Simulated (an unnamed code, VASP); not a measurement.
# Co6BiN2 in two plane-wave programs, part 2 of 2

One calculation is typed for both programs; each brings its own data sets and cutoff. How far apart do they land? The cell is invented: As first built, before any earlier steps moved the atoms (in the runner's words): it takes the Fe2N structure with some of its atoms replaced by other elements, volume scaled by an estimate. It may not be a known or stable phase. The cell is taken from a series of VASP runs on this material, whose earlier steps may have relaxed, scaled or displaced it; both programs get it as it stands.

VASP 6.6.1 and the unnamed code.

So far: The structure; the unnamed code: relaxation of cell and atoms, PBE.

**3. VASP: relaxation of cell and atoms, PBE**

Level of this step: PBE, spin-polarised from a ferromagnetic start; plane waves and PAW (Bi_d, Co, N); invented cell (VASP).

The same cell, functional, mesh and smearing now go to VASP, with its own data sets and cutoff.

Lines of VASP's logs that name or quote its potential files are left out.

INCAR reads:

```
SYSTEM = Co6BiN2
PREC = Accurate
ENCUT = 560
EDIFF = 1E-06
NELM = 100
ISMEAR = -1
SIGMA = 0.05
LREAL = .FALSE.
ALGO = Normal
GGA = PE
NBANDS = 53
ISPIN = 2
MAGMOM = 0 2 2 2 2 2 2 0 0
LMAXMIX = 4
LORBIT = 11
LWAVE = .FALSE.
LCHARG = .FALSE.
KPAR = 4
IBRION = 2
NSW = 60
ISIF = 3
EDIFFG = -0.01
```

POSCAR reads:

```
Co6BiN2
1.0
    5.0422603916      0.0000000000      0.0000000000
   -2.5211301958      4.3667254723      0.0000000000
    0.0000000000      0.0000000000      4.8560244645
Bi Co N
1 6 2
Direct
    0.0000000000      0.0000000000      0.5000000000
    0.5013361215      0.0000000000      0.2495827157
    1.0000000000      0.5013361216      0.2495827157
    0.4986638785      0.4986638784      0.2495827157
    0.0000000000      0.4986638784      0.7504172843
    0.4986638785      0.0000000000      0.7504172843
    0.5013361215      0.5013361216      0.7504172843
    0.6666666700      0.3333333300      0.0000000000
    0.3333333300      0.6666666700      0.0000000000
```

KPOINTS reads:

```
Automatic mesh
0
Gamma
5 5 5
0 0 0
```

The projector-augmented-wave data sets are Bi_d, Co and N (PBE family, release 64).

Run with:

```bash
$ mpirun -np 4 vasp_std
```

Numbers of over 12 decimals in the logs are rounded to 6 here.

The program printed:

```text
[banner, memory and clock lines left out]
running    4 mpi-ranks, on    1 nodes
 distrk:  each k-point on    1 cores,    4 groups
 distr:  one band on    1 cores,    1 groups

 POSCAR found type information on POSCAR BiCoN
 POSCAR found :  3 types and       9 ions
 LDA part: xc-table for (Slater+PW92), standard interpolation
 POSCAR, INCAR and KPOINTS ok, starting setup
 FFT: planning ... GRIDC
 FFT: planning ... GRID_SOFT
 FFT: planning ... GRID
 WAVECAR not read
 entering main loop
       N       E                     dE             d eps       ncg     rms          rms(c)
DAV:   1     0.820739059068E+03    0.82074E+03   -0.37040E+04  4036   0.209E+03
DAV:   2     0.566120216577E+02   -0.76413E+03   -0.72335E+03  4028   0.480E+02
DAV:   3    -0.604128337589E+02   -0.11702E+03   -0.10957E+03  4440   0.205E+02
DAV:   4    -0.686553782917E+02   -0.82425E+01   -0.80265E+01  4710   0.534E+01
DAV:   5    -0.689047709112E+02   -0.24939E+00   -0.24891E+00  4835   0.938E+00    0.338E+01
DAV:   6    -0.683941982978E+02    0.51057E+00   -0.92297E+01  5352   0.936E+01    0.261E+01
DAV:   7    -0.613181682530E+02    0.70760E+01   -0.30982E+01  5241   0.643E+01    0.108E+01
DAV:   8    -0.615716746399E+02   -0.25351E+00   -0.43796E+00  4858   0.118E+01    0.422E+00
DAV:   9    -0.615125785741E+02    0.59096E-01   -0.15628E-01  5551   0.293E+00    0.115E+00
DAV:  10    -0.615122496985E+02    0.32888E-03   -0.60111E-02  5145   0.134E+00    0.519E-01
DAV:  11    -0.615112400918E+02    0.10096E-02   -0.40857E-03  5569   0.489E-01    0.211E-01
DAV:  12    -0.615114618813E+02   -0.22179E-03   -0.70841E-04  4446   0.197E-01    0.948E-02
DAV:  13    -0.615116141904E+02   -0.15231E-03   -0.18990E-04  5271   0.126E-01    0.629E-02
DAV:  14    -0.615116950873E+02   -0.80897E-04   -0.76071E-05  5324   0.681E-02    0.591E-02
DAV:  15    -0.615117259305E+02   -0.30843E-04   -0.13950E-05  4941   0.272E-02    0.573E-02
DAV:  16    -0.615118463218E+02   -0.12039E-03   -0.16512E-04  5172   0.125E-01    0.451E-02
DAV:  17    -0.615119419987E+02   -0.95677E-04   -0.33124E-04  5293   0.165E-01    0.203E-02
DAV:  18    -0.615119607314E+02   -0.18733E-04   -0.92491E-05  5517   0.691E-02    0.106E-02
DAV:  19    -0.615119629955E+02   -0.22641E-05   -0.74591E-06  4502   0.185E-02    0.373E-03
DAV:  20    -0.615119634641E+02   -0.46858E-06   -0.54599E-07  2350   0.441E-03
   1 F= -.61511963E+02 E0= -.61466196E+02  d E =-.615120E+02  mag=     0.8708
[... from here on, the cycles between the ionic steps are left out ...]
   2 F= -.61512429E+02 E0= -.61466640E+02  d E =-.465091E-03  mag=     0.8131
   3 F= -.61512462E+02 E0= -.61466687E+02  d E =-.498890E-03  mag=     0.8013
   4 F= -.61512509E+02 E0= -.61466755E+02  d E =-.468255E-04  mag=     0.7902
   5 F= -.61512516E+02 E0= -.61466715E+02  d E =-.540720E-04  mag=     0.7851
   6 F= -.61512563E+02 E0= -.61466740E+02  d E =-.466722E-04  mag=     0.7862
   7 F= -.61512572E+02 E0= -.61466731E+02  d E =-.557109E-04  mag=     0.7951
   8 F= -.61512584E+02 E0= -.61466771E+02  d E =-.672652E-04  mag=     0.7973
   9 F= -.61512621E+02 E0= -.61466812E+02  d E =-.376517E-04  mag=     0.7975
 ZBRENT: can't locate minimum, use default step
 trial-energy change:   -0.000038  1 .order   -0.000038   -0.000040   -0.000036
 step:   2.0376(harm=  5.4002)  dis= 0.00286  next Energy=   -61.512795 (dE=-0.211E-03)
 bond charge predicted
       N       E                     dE             d eps       ncg     rms          rms(c)
DAV:   1    -0.615125649173E+02    0.56786E-04   -0.11440E-01  4028   0.136E+00    0.708E-02
DAV:   2    -0.615127143521E+02   -0.14943E-03   -0.21527E-03  5701   0.308E-01    0.437E-02
DAV:   3    -0.615126964395E+02    0.17913E-04   -0.93618E-05  4680   0.994E-02    0.317E-02
DAV:   4    -0.615126837113E+02    0.12728E-04   -0.57280E-05  5263   0.739E-02    0.143E-02
DAV:   5    -0.615126805513E+02    0.31601E-05   -0.13798E-05  4280   0.355E-02    0.480E-03
DAV:   6    -0.615126806311E+02   -0.79814E-07   -0.10441E-06  2174   0.763E-03
  10 F= -.61512681E+02 E0= -.61466870E+02  d E =-.969401E-04  mag=     0.7952
 curvature:  -4.70 expect dE=-0.496E-04 dE for cont linesearch -0.494E-05
 trial: gam=-0.11562 g(F)=  0.804E-06 g(S)=  0.974E-05 ort = 0.165E-04 (trialstep = 0.815E+00)
 search vector abs. value=  0.102E-04
 reached required accuracy - stopping structural energy minimisation
```

Hardware: 4 MPI ranks of Intel Xeon Platinum 8375C at 2.90GHz (Ice Lake), shared host.

From OUTCAR (step 3):

```text
ion  position               nearest neighbor table
   1  0.000  0.000  0.500-   3 2.79   5 2.79   4 2.79   7 2.79   6 2.79   2 2.79   7 2.81   4 2.81
                             5 2.81   3 2.81   6 2.81   2 2.81
   2  0.501  0.000  0.250-   8 1.89   9 1.89   6 2.42   6 2.43   4 2.52   3 2.52   3 2.52   4 2.52
                             1 2.79   1 2.81
   3  0.000  0.501  0.250-   8 1.89   9 1.89   5 2.42   5 2.43   2 2.52   2 2.52   4 2.52   4 2.52
                             1 2.79   1 2.81
   4  0.499  0.499  0.250-   8 1.89   9 1.89   7 2.42   7 2.43   2 2.52   2 2.52   3 2.52   3 2.52
                             1 2.79   1 2.81
   5  0.000  0.499  0.750-   9 1.89   8 1.89   3 2.42   3 2.43   6 2.52   6 2.52   7 2.52   7 2.52
                             1 2.79   1 2.81
   6  0.499  0.000  0.750-   9 1.89   8 1.89   2 2.42   2 2.43   7 2.52   5 2.52   5 2.52   7 2.52
                             1 2.79   1 2.81
   7  0.501  0.501  0.750-   9 1.89   8 1.89   4 2.42   4 2.43   6 2.52   6 2.52   5 2.52   5 2.52
                             1 2.79   1 2.81
   8  0.667  0.333  0.000-   2 1.89   6 1.89   3 1.89   5 1.89   4 1.89   7 1.89
   9  0.333  0.667  0.000-   6 1.89   2 1.89   5 1.89   3 1.89   7 1.89   4 1.89

  LATTYP: Found a hexagonal cell.
 ALAT       =     5.0422603916
 C/A-ratio  =     0.9630649922

 Subroutine GETGRP returns: Found 12 space group operations
 (whereof 12 operations were pure point group operations)

The static configuration has the point symmetry D_3d.

 Found     19 irreducible k-points:

   k-points           NKPTS =     19   k-points in BZ     NKDIM =     19   number of bands    NBANDS=     53

   dimension x,y,z NGX =    40 NGY =   40 NGZ =   40
   dimension x,y,z NGXF=    80 NGYF=   80 NGZF=   80

   ENCUT  =  560.0 eV  41.16 Ry    6.42 a.u.   9.73  9.73  9.37*2*pi/ulx,y,z

   NELECT =      79.0000    total number of electrons

 k-points in reciprocal lattice and weights: Automatic mesh
   0.00000000  0.00000000  0.00000000       0.008
   0.20000000  0.00000000  0.00000000       0.048
   0.40000000  0.00000000  0.00000000       0.048
   0.20000000  0.20000000  0.00000000       0.048
   0.40000000  0.20000000  0.00000000       0.048
   0.00000000  0.00000000  0.20000000       0.016
   0.20000000  0.00000000  0.20000000       0.096
   0.40000000  0.00000000  0.20000000       0.096
   0.20000000  0.20000000  0.20000000       0.048
[...]
0.40000000  0.20000000  0.40000000       0.048
  -0.20000000 -0.40000000  0.40000000       0.048

 average (electrostatic) potential at core
       1-101.4719       2 -78.9002       3 -78.9002       4 -78.9002       5 -78.9002
       6 -78.9002       7 -78.9002       8 -61.1868       9 -61.1868

 E-fermi :   9.4980

 spin component 1
 k-point     1 :       0.0000    0.0000    0.0000
  band No.  band energies     occupation
    ...
     32       8.9080      0.99999
     33       8.9080      0.99999
     34       9.2958      0.98278
     35       9.2958      0.98278
     36       9.4053      0.86461
     37       9.4988      0.49603
     38       9.5058      0.46146
     39       9.5058      0.46146
     40       9.5335      0.32980
     41       9.7772      0.00374
    ...

 k-point     2 :       0.2000    0.0000    0.0000
  band No.  band energies     occupation
    ...
     35       9.2581      0.99182
     36       9.2754      0.98848
     37       9.3772      0.91804
     38       9.4607      0.67861
     39       9.4903      0.53876
     40       9.6815      0.02487
     41       9.9950      0.00005
     42      10.0167      0.00003
     43      10.3366      0.00000
     44      10.3696      0.00000
    ...

 k-point     3 :       0.4000    0.0000    0.0000
  band No.  band energies     occupation
    ...
     35       8.9291      0.99999
     36       9.0286      0.99992
     37       9.1515      0.99902
     38       9.2112      0.99679
     39       9.4117      0.84905
     40       9.7664      0.00464
     41      10.0114      0.00003
     42      10.3802      0.00000
     43      10.5914      0.00000
     44      10.6978      0.00000
    ...

 k-point     4 :       0.2000    0.2000    0.0000
  band No.  band energies     occupation
    ...
     35       9.0547      0.99986
     36       9.2421      0.99406
     37       9.3210      0.97182
     38       9.3920      0.89285
     39       9.4535      0.70920
     40       9.5507      0.25874
     41       9.6654      0.03397
     42      10.2137      0.00000
     43      10.4139      0.00000
     44      10.6586      0.00000
    ...

 k-point     5 :       0.4000    0.2000    0.0000
  band No.  band energies     occupation
    ...
     35       8.9480      0.99998
     36       9.0280      0.99992
     37       9.1786      0.99832
     38       9.2201      0.99616
     39       9.3421      0.95764
     40       9.5414      0.29572
     41       9.6226      0.07653
     42      10.4204      0.00000
     43      10.4236      0.00000
     44      10.8071      0.00000
    ...

 k-point     6 :       0.0000    0.0000    0.2000
  band No.  band energies     occupation
    ...
     35       9.1683      0.99864
     36       9.3140      0.97541
     37       9.3140      0.97541
     38       9.3620      0.93825
     39       9.4090      0.85572
     40       9.5678      0.19856
     41       9.7849      0.00322
     42       9.8506      0.00087
     43      10.1819      0.00000
     44      10.1819      0.00000
    ...

  Total       -0.0153276     -0.0153276     -0.0366989      0.0000000      0.0000000      0.0000000
  in kB       -0.2296032     -0.2296032     -0.5497385      0.0000000      0.0000000      0.0000000
  external PRESSURE =      -0.3363150 kB  Pullay stress =       0.0000000 kB

  energy-cutoff  :      560.00
  volume of cell :      106.96
      direct lattice vectors                 reciprocal lattice vectors
     5.037677865  0.000000000  0.000000000     0.198504157  0.114606432 -0.000000000
    -2.518838933  4.362756888 -0.000000000     0.000000000  0.229212864  0.000000000
     0.000000000  0.000000000  4.866492165    -0.000000000  0.000000000  0.205486820

 POSITION                                       TOTAL-FORCE (eV/Angst)
 -----------------------------------------------------------------------------------
      0.00000      0.00000      2.43325        -0.000000      0.000000     -0.000000
      2.51919      0.00000      1.21309        -0.001273      0.000000      0.001075
      3.77808      2.18169      1.21309         0.000637     -0.001103      0.001075
      1.25924      2.18107      1.21309         0.000637      0.001103      0.001075
     -1.25924      2.18107      3.65340        -0.000637      0.001103     -0.001075
      2.51848      0.00000      3.65340         0.001273      0.000000     -0.001075
      1.25960      2.18169      3.65340        -0.000637     -0.001103     -0.001075
      2.51884      1.45425      0.00000        -0.000000      0.000000     -0.000000
     -0.00000      2.90850      0.00000        -0.000000     -0.000000     -0.000000
 -----------------------------------------------------------------------------------
    total drift:                               -0.000000      0.000000      0.000000

  FREE ENERGIE OF THE ION-ELECTRON SYSTEM (eV)
  ---------------------------------------------------
  free  energy   TOTEN  =       -61.5126806311 eV

  energy  without entropy=      -61.4210602565  energy(sigma->0) =      -61.46687044

 reached required accuracy - stopping structural energy minimisation

 total charge
# of ion       s       p       d       tot
------------------------------------------
    1        1.439   1.424  10.009  12.872
    2        0.425   0.544   7.480   8.450
    3        0.425   0.544   7.480   8.450
    4        0.425   0.544   7.480   8.450
    5        0.425   0.544   7.480   8.450
    6        0.425   0.544   7.480   8.450
    7        0.425   0.544   7.480   8.450
    8        1.240   2.455   0.000   3.695
    9        1.240   2.455   0.000   3.695
--------------------------------------------------
tot          6.472   9.597  54.890  70.959

 magnetization (x)
# of ion       s       p       d       tot
------------------------------------------
    1        0.003  -0.010  -0.001  -0.008
    2        0.000   0.001   0.136   0.137
    3        0.000   0.001   0.136   0.137
    4        0.000   0.001   0.136   0.137
    5        0.000   0.001   0.136   0.137
    6        0.000   0.001   0.136   0.137
    7        0.000   0.001   0.136   0.137
    8       -0.000  -0.005   0.000  -0.005
    9       -0.000  -0.005   0.000  -0.005
--------------------------------------------------
tot          0.003  -0.014   0.816   0.805

[... 6 further parts left out ...]
```

The magnetic state follows from one typed start and may not be the lowest. The run keeps the 12 symmetry operations of its start, so it cannot find a distortion of lower symmetry.

**4. Side by side**

Known differences besides the potentials themselves: both relaxations stop at a tolerance, which leaves soft axes loose, and VASP keeps its plane-wave basis; the data sets hold 127 valence electrons in the unnamed code (default PAW (the set named soft_2) files) and 79 in VASP; the cutoff is 420 eV in the unnamed code and 560 eV in VASP; VASP leaves aspherical gradient terms in its spheres out (LASPH is not set), the unnamed code keeps them; the unnamed code adds a Pulay correction to the stress that steers its cell, VASP none; site moments are counted in spheres of each program's own size. Total energies have different zeros and are not compared.

Compared:

| quantity | unnamed code | VASP | difference |
| --- | --- | --- | --- |
| volume (Å³) | 106.98 | 106.96 | +0.02 % |
| edge a after relaxation, in the typed setting (Å) | 5.035 | 5.038 | -0.05 % |
| edge c after relaxation, in the typed setting (Å) | 4.872 | 4.867 | +0.12 % |
| total moment (μB) | 0.65 | 0.80 | -0.14 |
| moment on Co2 (μB) | 0.11 | 0.14 | -0.03 |
| moment on Co3 (μB) | 0.11 | 0.14 | -0.03 |
| moment on Co4 (μB) | 0.11 | 0.14 | -0.03 |
| moment on Co5 (μB) | 0.11 | 0.14 | -0.03 |
| moment on Co6 (μB) | 0.11 | 0.14 | -0.03 |
| moment on Co7 (μB) | 0.11 | 0.14 | -0.03 |

The walks stopped with 0.02 GPa left in the unnamed code and -0.03 GPa in VASP; each walk ends within a tolerance, so the volume difference is uncertain by about these residues over the bulk modulus, most in soft cells.

**5. Outcome**

| Property | Result |
| --- | --- |
| difference in edge c after relaxation, in the typed setting (relaxation of cell and atoms, PBE) | 0.12 % |

The difference in edge c after relaxation, in the typed setting is 0.12 % (relaxation of cell and atoms, PBE), within the 1.2 % picked in this series as the mark of a large difference, as far as the stopping tolerances let one tell. How closely two codes agree says nothing of how well the functional describes the real material.

**Correction: LASPH was left off**

The input of VASP's cell relaxation in step 3 doesn't set LASPH, which is off by default. Inside the PAW spheres, exchange and correlation then miss part of what the density's non-spherical shape contributes. That usually matters most for d and f shells, such as those of Co, and VASP doesn't warn of it.

The rerun turns LASPH on. Its thresholds are tighter too, and the first input is also run with tightened thresholds, to tell their effect from the setting's. Changes to INCAR:

```diff
-EDIFF = 1E-06
+EDIFF = 1E-08
-NELM = 100
+NELM = 300
-NSW = 60
+NSW = 200
-EDIFFG = -0.01
+EDIFFG = -0.0035
+LASPH = .TRUE.
```

Started by `mpirun -np 4 vasp_std`, it ends with:

```text
DAV:   9    -0.615478949349E+02   -0.80909E-07   -0.23203E-08  3327   0.156E-03    0.382E-04
DAV:  10    -0.615478949638E+02   -0.28888E-07   -0.86191E-09  2244   0.663E-04    0.441E-04
DAV:  11    -0.615478949688E+02   -0.50013E-08   -0.18304E-09  2164   0.278E-04
  12 F= -.61547895E+02 E0= -.61502219E+02  d E =-.120240E-04  mag=     0.6215
 curvature:  -0.45 expect dE=-0.215E-06 dE for cont linesearch -0.647E-07
 trial: gam= 0.00000 g(F)=  0.104E-06 g(S)=  0.372E-06 ort =-0.340E-05 (trialstep = 0.163E+01)
 search vector abs. value=  0.476E-06
 reached required accuracy - stopping structural energy minimisation
```

Before and after:

| run | LASPH | volume (Å³/atom) | lattice constant a (Å) | moment of the cell (μB) | largest atomic moment (μB) |
| --- | --- | --- | --- | --- | --- |
| first run | off | 11.884 | 5.038 | 0.796 | 0.137 |
| tighter thresholds | off | 11.880 | 5.037 | 0.792 | 0.137 |
| rerun | on | 11.877 | 5.034 | 0.622 | 0.107 |

The first run was on 4 MPI ranks of Intel Xeon Platinum 8375C at 2.90GHz (Ice Lake), shared host. The new runs used another build of VASP 6.6.1, on 4 MPI ranks of AMD EPYC (Zen 3) in a virtual machine, shared host.

The moment of the cell goes from 0.796 to 0.622 μB (-21.9 %). These values supersede the first ones. Other numbers and conclusions above still rest on the first settings, and may be off too.

Beside the unnamed code, whose run is unchanged (differences are the unnamed code less VASP):

| quantity | unnamed code | VASP, first | VASP, rerun | difference, first | difference, rerun |
| --- | --- | --- | --- | --- | --- |
| volume (Å³/atom) | 11.887 | 11.884 | 11.877 | +0.002 | +0.010 |
| moment of the cell (μB) | 0.655 | 0.796 | 0.622 | -0.141 | +0.033 |

The rerun lies closer to the unnamed code in some rows, and farther from it in others.

[Lines on the potential files, build, host, timing and source positions are cut from VASP's logs without a mark.]

[Logs are printed without paths, hosts, clocks, repeated set-up lines and the standing remarks that a program may print on its own settings, such as how far it seeks lower states.]

[Hosts, paths, dates, database ids (printed as entryN), source tags and the programs' standing remarks are cut or masked in the printed files.]
